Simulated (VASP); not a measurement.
# CaO: a GW gap and what it depends on, part 2 of 2

Aim: test the GW correction to the gap of CaO. The starting structure is a measured crystal structure from the Crystallography Open Database. Cell and atoms stay as given.

VASP 6.6.1.

Results so far: G0W0 (response cutoff 100 eV, 4×4×4 mesh) 5.83 eV; G0W0 (response cutoff 160 eV, 4×4×4 mesh) 5.95 eV; G0W0 (response cutoff 240 eV, 4×4×4 mesh) 6.06 eV.

## Step 5: GW0 with iterated eigenvalues (response cutoff 160 eV, 4×4×4 mesh)

Level of this step: evGW0 on LDA; plane waves and PAW (Ca_sv_GW, O_GW) (VASP).

It reads the orbitals and their derivatives (WAVECAR and WAVEDER) of a run with the empty bands, which follows a ground-state run; neither is shown.

INCAR reads:

```
SYSTEM = CaO
PREC = Accurate
ENCUT = 440
ISMEAR = 0
SIGMA = 0.01
LREAL = .FALSE.
GGA = CA
NBANDS = 132
ALGO = EVGW0
NELMGW = 4
ENCUTGW = 160
NOMEGA = 40
PRECFOCK = Fast
NBANDSGW = 16
LWAVE = .FALSE.
LCHARG = .FALSE.
```

POSCAR reads:

```
CaO
1.0
    0.0000000000      2.4087000000      2.4087000000
    2.4087000000      0.0000000000      2.4087000000
    2.4087000000      2.4087000000      0.0000000000
Ca O
1 1
Direct
    0.0000000000      0.0000000000      0.0000000000
    0.5000000000      0.5000000000      0.5000000000
```

KPOINTS reads:

```
Automatic mesh
0
Gamma
4 4 4
0 0 0
```

The projector-augmented-wave data sets are Ca_sv_GW and O_GW (LDA family, release 64).

Command:

```
> mpirun -np 4 vasp_std
```

Output:

```text
[banner, memory and clock lines left out]
running    4 mpi-ranks, on    1 nodes
[...]
[... a notice as in an earlier step ...]

 LDA part: xc-table for (Slater(with rela. corr.)+CA(PZ))
 , standard interpolation
 found WAVECAR, reading the header
 POSCAR, INCAR and KPOINTS ok, starting setup
[...]
reading WAVECAR
 the WAVECAR file was read successfully
 initial charge from wavefunction
 available memory per node:     73.29 GB, setting MAXMEM to     75044

 The Fermi energy was updated, please check that it is located mid-gap
 values below the HOMO (VB) or above the LUMO (CB) will cause erroneous energies
 E-fermi :   5.9041

 calculate exact exchange contribution
 the WAVEDER file was read successfully
energies w=
    0.000    0.000    1.558    0.000    3.107    0.000    4.638    0.000
    6.145    0.000    7.624    0.000    9.071    0.000   10.485    0.000
   11.869    0.000   13.225    0.000   14.557    0.000   15.869    0.000
[...]
total number of BLAS operations         95.03 Gflops
NQ=   4    0.2500    0.2500    0.0000,
|.........|.........|.........|.........|.........|.........|.........|.........
 performed        991000 updates of chi_q(r,r)
 total number of BLAS operations        135.11 Gflops
NQ=   5    0.5000    0.2500    0.0000,
|.........|.........|.........|.........|.........|.........|.........|.........
 performed       1371000 updates of chi_q(r,r)
 total number of BLAS operations        181.90 Gflops
NQ=   6   -0.2500    0.2500    0.0000,
|.........|.........|.........|.........|.........|.........|.........|.........
 performed       1709000 updates of chi_q(r,r)
 total number of BLAS operations        230.48 Gflops
NQ=   7    0.5000    0.5000    0.0000,
|.........|.........|.........|.........|.........|.........|.........|.........
 performed       1928000 updates of chi_q(r,r)
 total number of BLAS operations        254.16 Gflops
NQ=   8   -0.2500    0.5000    0.2500,
|.........|.........|.........|.........|.........|.........|.........|.........
 performed       2215000 updates of chi_q(r,r)
 total number of BLAS operations        285.10 Gflops
 resolving degeneracies of screened two electron integrals

 calculate QP shifts <psi_nk| G(iteration)W_0 |psi_nk>: iteration 4
 entering main loop
```

Run time: 33 s. Hardware: 4 MPI ranks of Intel Xeon 6975P-C (Granite Rapids), shared host; peak memory 0.61 GiB.

From OUTCAR (step 5):

```text
 QP shifts <psi_nk| G(iteration)W_0 |psi_nk>: iteration 2
 k-point   1 :       0.0000    0.0000    0.0000
  band No. old QP-enery  QP-energies   sigma(KS)   T+V_ion+V_H  V^pw_x(r,r')   Z            occupation Imag(sigma)
    ...
      5     -12.9283     -13.4814     -21.5881       7.8218     -30.4113       0.6600       2.0000       1.1701
      6       3.3627       3.2014     -20.2572      23.4039     -24.3771       0.7464       2.0000       0.2635
      7       3.3627       3.2014     -20.2572      23.4039     -24.3771       0.7464       2.0000       0.2635
      8       3.3627       3.2014     -20.2572      23.4039     -24.3771       0.7464       2.0000       0.2635
      9       9.7097       9.8919     -10.1653      20.0961      -6.3004       0.8239       0.0000      -0.1632
     10      12.5069      12.8658     -11.2609      24.2200      -6.4848       0.7937       0.0000      -0.2389
     11      12.5069      12.8658     -11.2609      24.2200      -6.4848       0.7937       0.0000      -0.2389
     12      12.5069      12.8658     -11.2609      24.2200      -6.4848       0.7937       0.0000      -0.2389
    ...

 QP shifts <psi_nk| G(iteration)W_0 |psi_nk>: iteration 3
 k-point   1 :       0.0000    0.0000    0.0000
  band No. old QP-enery  QP-energies   sigma(KS)   T+V_ion+V_H  V^pw_x(r,r')   Z            occupation Imag(sigma)
    ...
      5     -13.4814     -13.6231     -21.5184       7.8218     -30.4113       0.6584       2.0000       1.2067
      6       3.2014       3.1668     -20.2487      23.4039     -24.3771       0.7473       2.0000       0.2639
      7       3.2014       3.1668     -20.2487      23.4039     -24.3771       0.7473       2.0000       0.2639
      8       3.2014       3.1668     -20.2487      23.4039     -24.3771       0.7473       2.0000       0.2639
      9       9.8919       9.9221     -10.1676      20.0961      -6.3004       0.8250       0.0000      -0.1624
     10      12.8658      12.9242     -11.2807      24.2200      -6.4848       0.7954       0.0000      -0.2403
     11      12.8658      12.9242     -11.2807      24.2200      -6.4848       0.7954       0.0000      -0.2403
     12      12.8658      12.9242     -11.2807      24.2200      -6.4848       0.7954       0.0000      -0.2403
    ...

 QP shifts <psi_nk| G(iteration)W_0 |psi_nk>: iteration 4
 k-point   1 :       0.0000    0.0000    0.0000
  band No. old QP-enery  QP-energies   sigma(KS)   T+V_ion+V_H  V^pw_x(r,r')   Z            occupation Imag(sigma)
    ...
      5     -13.6231     -13.6590     -21.4995       7.8218     -30.4113       0.6584       2.0000       1.2180
      6       3.1668       3.1592     -20.2473      23.4039     -24.3771       0.7474       2.0000       0.2639
      7       3.1668       3.1592     -20.2473      23.4039     -24.3771       0.7474       2.0000       0.2639
      8       3.1668       3.1592     -20.2473      23.4039     -24.3771       0.7474       2.0000       0.2639
      9       9.9221       9.9268     -10.1684      20.0961      -6.3004       0.8249       0.0000      -0.1622
     10      12.9242      12.9335     -11.2842      24.2200      -6.4848       0.7954       0.0000      -0.2411
     11      12.9242      12.9335     -11.2842      24.2200      -6.4848       0.7954       0.0000      -0.2411
     12      12.9242      12.9335     -11.2842      24.2200      -6.4848       0.7954       0.0000      -0.2411
    ...

[... 3 parts as in an earlier step ...]

[... 1 further part left out ...]
[key lines of the parts left out:]
E-fermi :   5.9041
```

GW0 with iterated eigenvalues (response cutoff 160 eV, 4×4×4 mesh): the quasiparticle gap on this mesh is 6.478 eV, +3.005 eV from the LDA gap on the same points, with 132 bands.

## Step 6: G0W0 (response cutoff 100 eV, 5×5×5 mesh)

It reads the orbitals and their derivatives (WAVECAR and WAVEDER) of a run with the empty bands, which follows a ground-state run; neither is shown.

INCAR: that of step 5 with these lines changed.

```diff
@@ -7,6 +7,6 @@
 GGA = CA
-NBANDS = 132
+NBANDS = 64
 ALGO = EVGW0
-NELMGW = 4
-ENCUTGW = 160
+NELMGW = 1
+ENCUTGW = 100
 NOMEGA = 40
```

POSCAR is that of step 5.

KPOINTS reads:

```
Automatic mesh
0
Gamma
5 5 5
0 0 0
```

Command:

```
> mpirun -np 4 vasp_std
```

Output:

```text
[banner, memory and clock lines left out]
running    4 mpi-ranks, on    1 nodes
[...]
[... a notice as in an earlier step ...]

 LDA part: xc-table for (Slater(with rela. corr.)+CA(PZ))
 , standard interpolation
 found WAVECAR, reading the header
 POSCAR, INCAR and KPOINTS ok, starting setup
[...]
reading WAVECAR
 the WAVECAR file was read successfully
 initial charge from wavefunction
 available memory per node:     68.17 GB, setting MAXMEM to     69808

 The Fermi energy was updated, please check that it is located mid-gap
 values below the HOMO (VB) or above the LUMO (CB) will cause erroneous energies
 E-fermi :   5.9930

 calculate exact exchange contribution
 the WAVEDER file was read successfully
energies w=
    0.000    0.000    1.560    0.000    3.111    0.000    4.645    0.000
    6.155    0.000    7.635    0.000    9.084    0.000   10.501    0.000
   11.887    0.000   13.244    0.000   14.578    0.000   15.892    0.000
[...]
total number of BLAS operations         37.46 Gflops
NQ=   6   -0.4000    0.2000    0.0000,
|.........|.........|.........|.........|.........|.........|.........|.........
 performed       1548000 updates of chi_q(r,r)
 total number of BLAS operations         48.71 Gflops
NQ=   7   -0.2000    0.2000    0.0000,
|.........|.........|.........|.........|.........|.........|.........|.........
 performed       1834000 updates of chi_q(r,r)
 total number of BLAS operations         57.23 Gflops
NQ=   8    0.4000    0.4000    0.0000,
|.........|.........|.........|.........|.........|.........|.........|.........
 performed       2058000 updates of chi_q(r,r)
 total number of BLAS operations         64.59 Gflops
NQ=   9   -0.4000    0.4000    0.0000,
|.........|.........|.........|.........|.........|.........|.........|.........
 performed       2344000 updates of chi_q(r,r)
 total number of BLAS operations         72.83 Gflops
NQ=  10   -0.4000    0.4000    0.2000,
|.........|.........|.........|.........|.........|.........|.........|.........
 performed       2691000 updates of chi_q(r,r)
 total number of BLAS operations         83.17 Gflops
 resolving degeneracies of screened two electron integrals

 calculate QP shifts <psi_nk| G(iteration)W_0 |psi_nk>: iteration 1
 entering main loop
```

The job ended after 11 s (4 MPI ranks; peak memory 0.58 GiB).

Parts of OUTCAR (step 6):

```text
 QP shifts <psi_nk| G(iteration)W_0 |psi_nk>: iteration 1
 for sc-GW calculations column KS-energies equals QP-energies in previous step
 and V_xc(KS)=  KS-energies - (<T + V_ion + V_H > + <T+V_H+V_ion>^1  + <V_x>^1)
 k-point   1 :       0.0000    0.0000    0.0000
  band No.  KS-energies  QP-energies   sigma(KS)   V_xc(KS)     V^pw_x(r,r')   Z            occupation Imag(sigma)
    ...
      5     -11.0195     -12.8882     -21.6170     -18.8340     -30.4113       0.6715       2.0000       1.1045
      6       4.1621       3.5900     -19.9992     -19.2341     -24.3285       0.7478       2.0000       0.2592
      7       4.1621       3.5900     -19.9992     -19.2341     -24.3285       0.7478       2.0000       0.2592
      8       4.1621       3.5900     -19.9992     -19.2341     -24.3285       0.7478       2.0000       0.2592
      9       8.6843       9.7483     -10.1120     -11.4107      -6.3583       0.8194       0.0000      -0.1645
     10      10.2656      12.6497     -10.9789     -13.9557      -6.5008       0.8009       0.0000      -0.2236
     11      10.2656      12.6497     -10.9789     -13.9557      -6.5008       0.8009       0.0000      -0.2236
     12      10.2656      12.6497     -10.9789     -13.9557      -6.5008       0.8009       0.0000      -0.2236
    ...

[... 1 part as in an earlier step ...]

[... 2 further parts left out ...]
[key lines of the parts left out:]
E-fermi :   5.9930
```

G0W0 (response cutoff 100 eV, 5×5×5 mesh): the quasiparticle gap on this mesh is 6.044 eV, +2.382 eV from the LDA gap on the same points, with 64 bands.

## Step 7: The runs compared

```csv
run,LDA gap on the mesh (eV),GW gap (eV),correction (eV),bands
"G0W0 (response cutoff 100 eV, 4×4×4 mesh)",3.473,5.826,2.353,64
"G0W0 (response cutoff 160 eV, 4×4×4 mesh)",3.473,5.948,2.475,132
"G0W0 (response cutoff 240 eV, 4×4×4 mesh)",3.473,6.064,2.591,236
"GW0 with iterated eigenvalues (response cutoff 160 eV, 4×4×4 mesh)",3.473,6.478,3.005,132
"G0W0 (response cutoff 100 eV, 5×5×5 mesh)",3.662,6.044,2.382,64
```

## Step 8: Results

| Quantity | Value |
| --- | --- |
| gap, G0W0 (response cutoff 100 eV, 4×4×4 mesh) | 5.826 eV |
| gap, G0W0 (response cutoff 160 eV, 4×4×4 mesh) | 5.948 eV |
| gap, G0W0 (response cutoff 240 eV, 4×4×4 mesh) | 6.064 eV |
| gap, GW0 with iterated eigenvalues (response cutoff 160 eV, 4×4×4 mesh) | 6.478 eV |
| gap, G0W0 (response cutoff 100 eV, 5×5×5 mesh) | 6.044 eV |

What this shows: The correction to the LDA gap of CaO is +2.353 eV at a response cutoff of 100 eV, +2.475 eV at a response cutoff of 160 eV, +2.591 eV at a response cutoff of 240 eV. The number of bands rises with the cutoff. On a 5×5×5 mesh in place of 4×4×4 the correction is +2.382 eV against +2.353 eV. The LDA gap lies between other k-points on the two meshes (0.0000 0.0000 0.0000 to 0.4000 0.4000 0.0000 against 0.0000 0.0000 0.0000 to 0.5000 0.5000 0.0000), so the two corrections belong to different transitions. Iterating the eigenvalues in G raises the gap by +0.530 eV. From a response cutoff of 160 to 240 eV the correction still moves by +0.116 eV, so cutoff and bands aren't shown to be converged. The LDA gap along the bands, from another run on this structure, is 3.463 eV. On the 4×4×4 mesh it is 3.473 eV, so this mesh comes close to the edges. On the 5×5×5 mesh it is 3.662 eV, so this mesh misses the band edges. Further runs on this material are not shown.

## Correction: the frequency grid was too coarse

The frequency grid of the run of step 5 drew no warning, which doesn't mean that it is fine enough. With NOMEGA = 40 and the range left to VASP, the grid reaches 316 eV, and near 10 eV its points lie 1.41 eV apart. Unless CSHIFT is set, fewer frequencies also mean a wider broadening of the response, and a wide broadening shifts the quasiparticle levels.

The rerun takes more frequencies, sets the end of the grid's dense part (OMEGAMAX), and fixes CSHIFT so that grid and broadening can be tested one at a time. After a fresh ground state and empty bands, the GW step runs with these changes:

```diff
-NOMEGA = 40
+NOMEGA = 384
+MAXMEM = 1400
+OMEGAMAX = 30
+CSHIFT = 0.2
```

MAXMEM only caps each rank's memory. Started by `mpirun -np 6 vasp_std`, it gives these band edges in OUTCAR:

```text
 k-point   1 :       0.0000    0.0000    0.0000
  band No. old QP-enery  QP-energies   sigma(KS)   T+V_ion+V_H  V^pw_x(r,r')   Z            occupation Imag(sigma)
    ...
      8       3.2058       3.1989     -20.2072      23.4039     -24.3771       0.7504       2.0000       0.0445
    ...
 k-point   7 :       0.5000    0.5000    0.0000
  band No. old QP-enery  QP-energies   sigma(KS)   T+V_ion+V_H  V^pw_x(r,r')   Z            occupation Imag(sigma)
    ...
      9       9.5809       9.5879      -9.7693      19.3587      -5.5572       0.8267       0.0000      -0.0385
```

All runs of the test:

| run | NOMEGA | OMEGAMAX (eV) | CSHIFT (eV) | spacing near 10 eV (eV) | gap (eV) | wall time |
| --- | --- | --- | --- | --- | --- | --- |
| first run | 40 | default | default | 1.41 | 6.478 | 33 s |
| the same again | 40 | default | default | 1.41 | 6.481 | 63 s |
| test | 192 | 30 | 0.4 | 0.30 | 6.411 | 74 s |
| test | 192 | 30 | 0.2 | 0.30 | 6.393 | 80 s |
| rerun | 384 | 30 | 0.2 | 0.15 | 6.389 | 1.7 min |

Doubling the grid from 192 to 384 points moves the gap by 4 meV. Halving the broadening from 0.4 to 0.2 eV moves it by 18 meV. The rerun is thus converged in the frequency integration to about 0.02 eV. The first run was on 4 MPI ranks of Intel Xeon 6975P-C (Granite Rapids), shared host. The new runs used another build of VASP 6.6.1, on 6 MPI ranks of AMD EPYC (Zen 3) in a virtual machine, shared host.

Each of these GW runs was repeated in this way:

| run | first gap (eV) | rerun (eV) | change (eV) | direct gap (eV) | NOMEGA | last doubling (eV) | wall time, on various hosts |
| --- | --- | --- | --- | --- | --- | --- | --- |
| G0W0 on LDA, 64 bands, ENCUTGW 100 eV, 4×4×4 mesh | 5.826 | 5.757 | -0.068 | 6.161 → 6.097 | 40 → 384 | -0.007 | 4.8 s (4 ranks) → 17 s (4 ranks) |
| G0W0 on LDA, 132 bands, ENCUTGW 160 eV, 4×4×4 mesh | 5.948 | 5.880 | -0.067 | 6.347 → 6.282 | 40 → 384 | -0.007 | 9.4 s (4 ranks) → 30 s (4 ranks) |
| evGW0 on LDA, 132 bands, ENCUTGW 160 eV, 4×4×4 mesh (step 5) | 6.478 | 6.389 | -0.089 | 6.768 → 6.688 | 40 → 384 | -0.004 | 33 s (4 ranks) → 1.7 min (6 ranks) |
| G0W0 on LDA, 236 bands, ENCUTGW 240 eV, 4×4×4 mesh | 6.064 | 5.997 | -0.067 | 6.448 → 6.383 | 40 → 384 | -0.004 | 22 s (4 ranks) → 1.8 min (4 ranks) |
| G0W0 on LDA, 64 bands, ENCUTGW 100 eV, 5×5×5 mesh (step 6) | 6.044 | 5.992 | -0.053 | 6.158 → 6.102 | 40 → 384 | +0.005 | 11 s (4 ranks) → 34 s (4 ranks) |

The coarse grids put every gap too high, by 0.05 to 0.09 eV. The reruns' values replace them. The error isn't the same in every run: differences between these gaps change by up to 0.04 eV, so comparisons between the runs should be read from the reruns too. Any other number above that rests on the quasiparticle levels is still that of the coarse grid. The reruns keep the bands, response cutoff and k mesh of the first, so they say nothing about convergence in those.

[Lines on the potential files, build, host, timing and source positions are cut from VASP's logs without a mark.]

[Logs are printed without paths, hosts, clocks, repeated set-up lines and the standing remarks that a program may print on its own settings, such as how far it seeks lower states.]

[Hosts, paths, dates, database ids (printed as entryN), source tags and the programs' standing remarks are cut or masked in the printed files.]
